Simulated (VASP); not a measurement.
Set up this calculation in VASP 6.6.1, as the native input.

```
Task                            : G0W0 quasiparticle levels
Functional                      : r2SCAN
Potentials or basis             : VASP PAW PBE potentials, release 64 (Ba_sv_GW, Hf_sv_GW, O_GW)
Cutoff                          : 500 eV
k mesh                          : 4 × 4 × 4
Occupations                     : gaussian, width 0.01 eV
Spin                            : no spin polarisation
Dipole correction               : no
GW scheme                       : G0W0
GW iterations                   : 1
Cutoff of the response function : 60
Frequency points                : 48
Empty bands                     : 96
Further INCAR settings          : ALGO = EVGW0; EDIFF = 1e-08; NBANDS = 116
```

Crystal: BaHfO3.

```xyz
5
Lattice="4.1771 0.0000 0.0000 0.0000 4.1771 0.0000 0.0000 0.0000 4.1771" Properties=species:S:1:pos:R:3 pbc="T T T"
Ba    0.0000    0.0000    0.0000
Hf    2.0885    2.0885    2.0885
O     2.0885    2.0885    0.0000
O     2.0885    0.0000    2.0885
O     0.0000    2.0885    2.0885
```

One way to write it, as run:

POSCAR

```
BaHfO3
1.0
    4.1770587708      0.0000000000      0.0000000000
    0.0000000000      4.1770587708      0.0000000000
    0.0000000000      0.0000000000      4.1770587708
Ba Hf O
1 1 3
Direct
    0.0000000000      0.0000000000      0.0000000000
    0.5000000000      0.5000000000      0.5000000000
    0.5000000000      0.5000000000      0.0000000000
    0.5000000000      0.0000000000      0.5000000000
    0.0000000000      0.5000000000      0.5000000000
```

INCAR.step1

```
PREC = Accurate
ENCUT = 500
EDIFF = 1E-8
ISMEAR = 0
SIGMA = 0.01
LREAL = False
LASPH = True
NELM = 80
ALGO = Normal
LWAVE = True
LCHARG = False
METAGGA = R2SCAN
LMIXTAU = True
```

INCAR.step2

```
PREC = Accurate
ENCUT = 500
EDIFF = 1E-8
ISMEAR = 0
SIGMA = 0.01
LREAL = False
LASPH = True
NELM = 1
ALGO = Exact
LWAVE = True
LCHARG = False
METAGGA = R2SCAN
LMIXTAU = True
NBANDS = 116
LOPTICS = True
ISTART = 1
```

INCAR.step3

```
PREC = Accurate
ENCUT = 500
EDIFF = 1E-8
ISMEAR = 0
SIGMA = 0.01
LREAL = False
LASPH = True
ALGO = EVGW0
LWAVE = False
LCHARG = False
METAGGA = R2SCAN
LMIXTAU = True
NELMGW = 1
NBANDS = 116
ENCUTGW = 60
NOMEGA = 48
PRECFOCK = Fast
ISTART = 1
NBANDSGW = 28
```

KPOINTS

```
Automatic mesh
0
Gamma
  4 4 4
```

Potentials or basis: VASP PAW PBE potentials, release 64 (Ba_sv_GW, Hf_sv_GW, O_GW).

Launch:

```sh
$ cat potpaw_PBE.64/Ba_sv_GW/POTCAR potpaw_PBE.64/Hf_sv_GW/POTCAR potpaw_PBE.64/O_GW/POTCAR > POTCAR
$ cp INCAR.step1 INCAR
$ mpirun -np 1 vasp_std > vasp.out
$ cp INCAR.step2 INCAR
$ mpirun -np 1 vasp_std > vasp.out
$ cp INCAR.step3 INCAR
$ mpirun -np 1 vasp_std > vasp.out
```

It gave:

```
Quasiparticle gap                                   : 5.38 eV
Least direct quasiparticle gap                      : 5.55 eV
Band gap of the starting levels on the mesh         : 4.16 eV
Least direct gap of the starting levels on the mesh : 4.33 eV
```

Caveat: the k points lie up to 0.38 Å⁻¹ apart; screening cutoff and mesh are small and nothing is extrapolated, so the quasiparticle values aren't converged; spin-orbit coupling is left out, which moves the levels of the heavy elements.

It took 9.2 min on 1 thread of Intel(R) Xeon(R) Platinum 8488C (Sapphire Rapids), on a shared host, peak memory 1.1 GiB.

A second look at the settings:

There is a fault in the input of the VASP run above. The frequency grid, with NOMEGA = 48 and OMEGAMAX left to VASP, is too coarse. By default VASP stretches the grid to reach the deepest valence level, and Hf_sv_GW holds deep semicore states, so few points are left for the transitions near the gap.

So the calculation was run again with these lines in the INCAR, and nothing else changed:

```
NOMEGA = 96
OMEGAMAX = 30
```

A third run, with NOMEGA = 192, tests whether that is enough.

|  | first run | second run | third run |
| --- | --- | --- | --- |
| quasiparticle gap (eV) | 5.38 | 5.29 | 5.28 |
| least direct quasiparticle gap (eV) | 5.55 | 5.45 | 5.44 |

The coarse grid made the gap 0.09 eV wider than the second run's. Refining further moves it by only 0.01 eV, so about 5.28 eV is the value to keep from these settings. The k mesh, the bands and the response cutoff are unchanged, so this says nothing about their convergence.

All runs used VASP 6.6.1, the later ones in a build with local bug fixes that don't change this comparison. The second took 10 min on one core of an Intel Xeon Platinum 8375C, on a shared host.
